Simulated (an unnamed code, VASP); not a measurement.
# AlN: VASP beside the unnamed code, part 2 of 2

One calculation is typed for both programs; each brings its own data sets. How far apart do they land? The cell is taken from a series of runs on this material, whose earlier steps may have relaxed, scaled, displaced or heated it; both programs get it as it stands.

VASP 6.6.1 and the unnamed code.

So far: Starting point; VASP: G0W0 gap, HSE06 form with 5 % exact exchange, screening 0.2078 1/A.

## (3) the unnamed code: G0W0 gap, HSE06 form with 5 % exact exchange, screening 0.2078 1/A

Level of this step: the unnamed code beside VASP: G0W0 on Kohn-Sham DFT, plane waves, HSE06 form with 5 % exact exchange, screening 0.2078 1/A (unnamed code).

The unnamed code runs on its PAW soft_1 files.

The same cell, functional and mesh now go to the unnamed code, which takes its cutoff from its data sets.

input.yaml reads:

```yaml
crystal:
  lattice:
    - [3.113, 0.0, 0.0]
    - [-1.5565, 2.695937082, 0.0]
    - [0.0, 0.0, 4.981]
  atoms:
    - { symbol: Al, position: [0.3333333333, 0.6666666667, 0.0] }
    - { symbol: Al, position: [0.6666666667, 0.3333333333, 0.5] }
    - { symbol: "N", position: [0.3333333333, 0.6666666667, 0.38] }
    - { symbol: "N", position: [0.6666666667, 0.3333333333, 0.88] }
kpoints:
  mp_grid: { grid: [9, 9, 4] }
hamiltonian:
  xc:
    exchange: pbe
    correlation: pbe
    exx: { coeff: 0.05, omega: 0.2078 }
  pseudopotentials: { kind: paw, paw: { folder: soft_1 } }
scf:
  occupations: { method: fixed }
gw:
  n_empty_bands: 174
  ecut_chi: 150.0
  qp_bands: [v2, c2]
  qp_kpoints: band_edges
  screening: { model: contour_deformation }
```

The run is started by

```bash
$ dft run input.yaml --threads 3 --pin off --max-ram 92160MiB --backend cuda --events-out ev --progress --plain --runs-dir out --devices 1 --max-vram 13GiB
```

Numbers of over 12 decimals in the logs are rounded to 6 here.

Output:

```text
GPUs: using 1 of 1 available (devices: 1).
Engine: dft, x86_64-unknown-linux-gnu
Pseudopotentials: kind: paw
Pseudopotential: Al, paw, valence charge 3, recommended cutoff 420 eV (normal), soft_1/Al.paw
Pseudopotential: N, paw, valence charge 5, recommended cutoff 420 eV (normal), soft_1/N.paw
Functional definition: unnamed
  parameter a_1 = 0.05
  parameter omega_1 = 0.2078/angstrom
  exchange = pbe_x + (-a_1)*pbe_x_sr(omega_1) + a_1*exact_x_sr(omega_1)
  correlation = pbe_c
davidson cushion auto → on  (no smearing: the cushion is to keep the highest requested band from converging to the state above it; pin scf.eigensolver.cushion to override)
device memory: the entry about to start is reckoned to put 0.7 GiB on a device that reports 30.0 GiB free (of which the cap on the GPU budget leaves the run 13.0 GiB)
GPU FFT provider: cuFFT
GPU libraries: cuBLAS 13.8.2, cuFFT 12.4.0, cuSOLVER 12.3.4
Crystal: 4 atoms, lattice volume = 41.803 Å³
Basis set: ecut = 420 eV, 809 PW (Γ)
Bands: 12, of which v1, the nominal top of the filled ones, is band 8 counted from 1 (7 counted from 0)
Symmetry: 12 space group operations
Space group: P63mc (ITA 186), of the structure as read, at distance tolerance 3.5e-5 Å
k-points: 36 of 324 (time reversal used)
Non-local potential: Al, projectors of the file, l = 0: 2, l = 1: 2, l = 2: 1
Non-local potential: N, projectors of the file, l = 0: 2, l = 1: 2, l = 2: 1
PAW form: soft (Blöchl's): semilocal exchange-correlation on the pseudo side does not see the compensation charge
PAW frozen core: Al, regenerated for the run's functional, and the local potential with it (the file was generated under x = pbe(κ = 0.804, μ = 0.219515), c = pbe(β = 0.066725))
PAW frozen core: N, regenerated for the run's functional, and the local potential with it (the file was generated under x = pbe(κ = 0.804, μ = 0.219515), c = pbe(β = 0.066725))
PAW one-centre angular grid: Al, 110 points (default); XC on 64 Gauss nodes
PAW one-centre angular grid: N, 110 points (default); XC on 64 Gauss nodes
Initial density: superposition of atomic densities (chi_scale 0.1, normalization cell, long waves kept (reshape's long-wave potential 0.00 eV rms))
Initial wavefunctions: pseudopotential atomic-orbital guess
GPU buffer pool allocated for 20736 grid points (all kernels)
GPU transforms: local potential and band sums: pruned to the plane-wave sphere, on 24×24×36
Functional: x = pbe(κ = 0.804, μ = 0.219515), c = pbe(β = 0.066725), warm-up for x = pbe(κ = 0.804, μ = 0.219515) + 0.05 (exact − pbe) at short range (hse, ω = 0.2078 Å⁻¹), c = pbe(β = 0.066725)
SCF iter   1: F=—  HF=-1851.403173 eV  |F-HF|=—  |Δ(HF+E_count)|=         —  Δρ=1.39e-1  dr2=9.86e0  ethr=1.00e-1  ⟨swp⟩=4.4  Hψ=1692  notcnv=0
preconditioner: auto → none  [insulator: Δε(μ)=5.474 eV  Ē_g=14.257 eV  n_scr=2 (ndim 8)  ℏωp=23.0 eV  f_vac=0.000]
SCF iter   2: F=—  HF=-1848.916968 eV  |F-HF|=—  |Δ(HF+E_count)|=    2.49e0  Δρ=7.61e-2  dr2=1.44e0  ethr=6.16e-2  ⟨swp⟩=3.0  Hψ=1244  notcnv=0
iter 3 solved again at ethr=7.48e-4 eV; its pass at ethr=8.98e-3 eV (dr2=1.20e-1 eV) is discarded
SCF iter   3: F=—  HF=-1848.520826 eV  |F-HF|=—  |Δ(HF+E_count)|=   3.96e-1  Δρ=2.42e-2  dr2=1.19e-1  ethr=7.48e-4  ⟨swp⟩=2.3  Hψ=2135  notcnv=0  defer=1
SCF iter   4: F=—  HF=-1848.508645 eV  |F-HF|=—  |Δ(HF+E_count)|=   1.22e-2  Δρ=3.56e-3  dr2=2.49e-3  ethr=7.46e-4  ⟨swp⟩=2.0  Hψ=1008  notcnv=0
SCF iter   5: F=-1848.507893 eV  HF=-1848.508067 eV  |F-HF|=1.74e-4  |Δ(HF+E_count)|=   5.78e-4  Δρ=1.23e-3  dr2=2.66e-4  ethr=1.55e-5  ⟨swp⟩=4.1  Hψ=1386  notcnv=0  defer=4
SCF 1 stopped early in 5 iterations: F = -1848.507893 eV  dr2 = 2.66e-4
  greatest PAW one-centre occupation: 0.790 electrons in one spin orbital (limit 2), on the N atom at site 3 (counted from 0), in its partial waves of l = 0
device memory: the entry about to start is reckoned to put 1.5 GiB on a device that reports 29.9 GiB free (of which the cap on the GPU budget leaves the run 13.0 GiB)
GPU FFT provider: cuFFT
GPU libraries: cuBLAS 13.8.2, cuFFT 12.4.0, cuSOLVER 12.3.4
Initial density: handed on by an earlier stage of this run
Initial wavefunctions: those handed on with the density
GPU buffer pool allocated for 20736 grid points (all kernels)
GPU transforms: local potential and band sums: pruned to the plane-wave sphere, on 24×24×36
Functional: x = pbe(κ = 0.804, μ = 0.219515) + 0.05 (exact − pbe) at short range (hse, ω = 0.2078 Å⁻¹), c = pbe(β = 0.066725)
[...]
E sigma→0 (E₀):  -1848.685193 eV
Fermi energy:    6.932162 eV
--- Per-component energies (eV) ---
  E_band       = 25.793513
  E_kinetic    = 313.588520
  E_local      = -420.836478  (includes V_loc(G=0)·N_el)
  E_nonlocal   = 88.683197
  E_hartree    = 155.601125
  E_xc         = -190.710118
  E_vxc        = -205.732559  (∫ρ·V_xc dr)
  E_exx        = -7.148342  (= α·E_x^exact, valence–valence)
  E_paw        = -1196.174399  (= ΣΔE_a)
  E_vpaw       = -46.816906  (= ΣTr[D̂ρ^β])
  E_aug_tail   = 0.001779  (compensation charges beyond the density's cutoff)
  E_ewald      = -591.663270
  E_core_change = -0.027207  (= ΣΔE_core)
  E_smearing   = -0.000000  (= −TS)
  E_closure    = -0.000000  (closes the sum)
  Σ components = -1848.685193   (vs F -1848.685193, Δ=0.00e0)
--- Band table (eV; the first three rows and the last of 36) ---
  k-point 0: bands = ["-8.5085", "-6.3416", "0.8714", "6.0874", "6.0874", "6.7495", "6.7495", "6.9322", "11.4122", "13.8930"]
  k-point 1: bands = ["-8.2690", "-6.7774", "1.6790", "5.7223", "6.1795", "6.1795", "6.6475", "6.6475", "12.3748", "14.0130"]
  k-point 2: bands = ["-7.6112", "-7.6112", "3.5696", "3.5696", "6.4085", "6.4085", "6.4085", "6.4085", "13.6931", "13.6931"]
  k-point 35: bands = ["-5.9470", "-5.9470", "2.0503", "2.0503", "3.0545", "3.0545", "6.1403", "6.1403", "14.6568", "14.6568"]
  guard bands above this table: 2 of the run's 12 bands. The solve was not asked for them (output.publish_guard_bands: true or output.eigenvalues: true publishes all)
--- G₀W₀: contour deformation, 6 samples at zero and on the imaginary axis and 2 off it, 324 q-points, 174 empty bands' worth ---
  eigenvalues of the whole cell's RPA ε∞ on this k-mesh (on a slab, of 1 + 4πα/V) = 4.0275, 4.0275, 4.2081; static W/v taken at q = 0 is 0.243656
  bands read: the sum over 182 bands ends inside a degenerate multiplet in 1 slot, whose members it reads at an even weight; the widest, k=0: bands 182 to 183 (counted from 1) at 1/2 each
  gw.qp_kpoints: band_edges: 19 of 36 stored k-points solved, in 1 pass; an edge of the gap read off the rows below is read off those points alone
    valence top: of the k-points left out ik 7 came nearest to being solved in a further pass, in band 8 (counted from 1, as in the quasiparticle table): it holds the edge there only if its correction is more favourable than any solved in that band by at least 0.530 eV; those differ by 0.222 eV
    conduction bottom: of the k-points left out ik 25 came nearest to being solved in a further pass, in band 9 (counted from 1, as in the quasiparticle table): it holds the edge there only if its correction is more favourable than any solved in that band by at least 0.903 eV; those differ by 0.393 eV
    ik  band        ε_KS         Σx   Σc(E_QP)       V_xc       Z   E_QP_lin       E_QP  E_QP is
     0     7      6.7495   -21.6886     2.9991   -17.8409  0.7879     5.8947     5.9009  root
     0     8      6.9322   -21.7827     2.9789   -17.9778  0.7875     6.1004     6.1062  root
     0     9     11.4122    -9.7547    -3.8714   -14.3194  0.8221    12.1084    12.1055  root
     0    10     13.8930    -7.9171    -4.3685   -13.0629  0.8285    14.6747    14.6704  root
     1     7      6.6475   -21.6962     3.0347   -17.7993  0.7874     5.7789     5.7854  root
     1     8      6.6475   -21.6962     3.0347   -17.7993  0.7874     5.7789     5.7854  root
     1     9     12.3748   -10.0674    -3.9637   -14.7771  0.8160    13.1244    13.1207  root
     1    10     14.0130    -8.2014    -4.4011   -13.3942  0.8243    14.8093    14.8047  root
     2     7      6.4085   -21.6958     3.1040   -17.7016  0.7863     5.5112     5.5183  root
     2     8      6.4085   -21.6958     3.1040   -17.7016  0.7863     5.5112     5.5183  root
     2     9     13.6931    -9.3108    -4.3328   -14.4563  0.8137    14.5109    14.5059  root
     2    10     13.6931    -9.3108    -4.3328   -14.4563  0.8137    14.5109    14.5059  root
     3     7      6.7217   -21.7494     3.0182   -17.8792  0.7876     5.8633     5.8696  root
     3     8      6.8613   -21.7808     2.9984   -17.9487  0.7872     6.0216     6.0276  root
     3     9     12.1072   -10.0992    -3.9141   -14.7456  0.8172    12.8429    12.8395  root
     3    10     14.5080    -8.1125    -4.4600   -13.3911  0.8235    15.3317    15.3266  root
     4     7      6.4781   -21.5627     3.0665   -17.6133  0.7866     5.5882     5.5952  root
     4     8      6.5883   -21.7127     3.0534   -17.7901  0.7871     5.7125     5.7191  root
     4     9     12.8186    -9.9792    -4.0601   -14.8085  0.8134    13.5919    13.5878  root
     4    10     14.5910    -8.3929    -4.5047   -13.7273  0.8186    15.4261    15.4207  root
     5     7      6.2833   -21.6320     3.1271   -17.5998  0.7859     5.3707     5.3782  root
     5     8      6.2833   -21.6320     3.1271   -17.5998  0.7859     5.3707     5.3782  root
     5     9     14.0463    -9.2623    -4.4099   -14.4956  0.8097    14.8752    14.8698  root
     5    10     14.0463    -9.2623    -4.4099   -14.4956  0.8097    14.8752    14.8698  root
[...]
33     7      4.5277   -20.7601     3.4645   -16.2479  0.7762     3.4671     3.4801  root
    33     8      4.5277   -20.7601     3.4645   -16.2479  0.7762     3.4671     3.4801  root
    33     9     12.2513    -4.8438    -4.1144    -9.3885  0.8383    12.6829    12.6817  root
    33    10     15.6128    -7.5947    -4.8031   -13.2067  0.7988    16.4285    16.4216  root
    35     7      6.1403   -21.7333     3.1668   -17.6531  0.7846     5.2190     5.2268  root
    35     8      6.1403   -21.7333     3.1668   -17.6531  0.7846     5.2190     5.2268  root
    35     9     14.6568    -6.7749    -4.5622   -12.0232  0.8107    15.3472    15.3429  root
    35    10     14.6568    -6.7749    -4.5622   -12.0232  0.8107    15.3472    15.3429  root
```

The job ended after 51 s (1 × NVIDIA H100 80GB HBM3 (shared by up to 6 runs) with 3 threads of AMD EPYC 7R13 (Zen 3), shared host; peak memory 1.7 GiB).

The column dr2 measures how far the density is from self-consistency, as an energy; F and HF (Harris–Foulkes) agree once it is small.

## (4) Differences

Known differences besides the potentials themselves: exact exchange at q = 0 is treated differently, which shows on coarse meshes; VASP keeps PBE cores, the unnamed code makes them for the functional; fixed occupations in the unnamed code, narrow Gaussian smearing in VASP; the cutoff is 420 eV in the unnamed code and 450 eV in VASP; the unnamed code integrates over frequency by contour deformation, VASP on a grid of NOMEGA points; the unnamed code's G0W0 levels solve the quasiparticle equation, VASP's are linearised. Total energies have different zeros and are not compared.

Both answers:

| quantity | unnamed code | VASP | difference |
| --- | --- | --- | --- |
| G0W0 gap on the mesh (eV) | 6.00 | 6.45 | -0.45 |
| Kohn-Sham gap under it (eV) | 4.48 | 5.59 | -1.11 |

## (5) Summary of results

```json
{
 "difference in G0W0 gap on the mesh (G0W0 gap, HSE06 form with 5 % exact exchange, screening 0.2078 1/A)": "-0.45 eV"
}
```

The difference in G0W0 gap on the mesh is -0.45 eV (G0W0 gap, HSE06 form with 5 % exact exchange, screening 0.2078 1/A). Part of the difference in the G0W0 gap can come from VASP's linearised levels. How closely two codes agree says nothing of how well the functional describes the real material.

## Correction: the share of exact exchange, and the frequency grid

The run discussed here is from an earlier part, so its input isn't shown above.

The two programs did not start from the same functional. The comparison was meant to have 5 % exact exchange, as the headings say and as the unnamed code was given, but the INCAR of VASP's G0W0 run has AEXX = 0.25. That is a valid input, so VASP had no reason to object, and the first comparison says nothing about the programs. The ground state, the empty bands and the GW step all have to be run again with the right share.

The frequency grid is coarse too. With NOMEGA = 64 and the range left to VASP, the grid reaches 227 eV, and near 10 eV its points lie 0.50 eV apart. Unless CSHIFT is set, fewer frequencies also mean a wider broadening of the response, and a wide broadening shifts the quasiparticle levels.

The rerun takes more frequencies, sets the end of the grid's dense part (OMEGAMAX), and fixes CSHIFT so that grid and broadening can be tested one at a time. After a fresh ground state and empty bands, the GW step runs with these changes:

```diff
-AEXX = 0.25
+AEXX = 0.05
-HFSCREEN = 0.2
+HFSCREEN = 0.2078
-NOMEGA = 64
+NOMEGA = 384
+KPAR = 2
+MAXMEM = 1400
+OMEGAMAX = 30
+CSHIFT = 0.2
```

MAXMEM only caps each rank's memory and KPAR shares the k points among the ranks. Started by `mpirun -np 16 vasp_std`, it gives these band edges in OUTCAR:

```text
 k-point   1 :       0.0000    0.0000    0.0000
  band No.  KS-energies  QP-energies   sigma(KS)   V_xc(KS)     V^pw_x(r,r')   Z            occupation Imag(sigma)
    ...
      8       4.9263       4.1785     -17.9972     -17.0456     -20.8152       0.7858       2.0000       0.0171
      9       9.4046      10.1096     -11.5181     -12.3774      -7.8253       0.8205       0.0000      -0.0371
```

One finer run alone wouldn't show convergence, so it is part of a series:

| run | NOMEGA | OMEGAMAX (eV) | CSHIFT (eV) | spacing near 10 eV (eV) | gap (eV) |
| --- | --- | --- | --- | --- | --- |
| first run | 64 | default | default | 0.50 | 6.453 |
| with AEXX mended | 64 | default | default | 0.46 | 5.943 |
| test | 192 | 30 | 0.4 | 0.30 | 5.939 |
| test | 192 | 30 | 0.2 | 0.30 | 5.932 |
| rerun | 384 | 30 | 0.2 | 0.15 | 5.931 |

Doubling the grid from 192 to 384 points moves the gap by 1 meV. Halving the broadening from 0.4 to 0.2 eV moves it by 7 meV. The rerun is thus converged in the frequency integration to about 0.02 eV. The first run was on 8 MPI ranks of Intel Xeon Platinum 8375C at 2.90GHz (Ice Lake), shared host. The new runs used another build of VASP 6.6.1, on 16 MPI ranks of AMD EPYC (Zen 3) in a virtual machine, shared host.

The quasiparticle gap on this mesh is 5.93 eV, not 6.45 eV: the first set-up put it 0.52 eV (9 %) too high. The reruns keep the bands, response cutoff and k mesh of the first, so they say nothing about convergence in those.

Beside the unnamed code, whose run is unchanged:

| quantity (eV) | unnamed code | VASP, first | VASP, rerun | difference, first | difference, rerun |
| --- | --- | --- | --- | --- | --- |
| G0W0 gap | 6.00 | 6.45 | 5.93 | -0.45 | +0.07 |
| starting gap | 4.48 | 5.59 | 4.48 | -1.11 | 0.00 |

The two programs' G0W0 gaps were 0.45 eV apart, and now are 0.07 eV apart. Most of the first difference came from VASP's set-up.

[Lines on the potential files, build, host, timing and source positions are cut from VASP's logs without a mark.]

[Logs are printed without paths, hosts, clocks, repeated set-up lines and the standing remarks that a program may print on its own settings, such as how far it seeks lower states.]

[Hosts, paths, dates, database ids (printed as entryN), source tags and the programs' standing remarks are cut or masked in the printed files.]
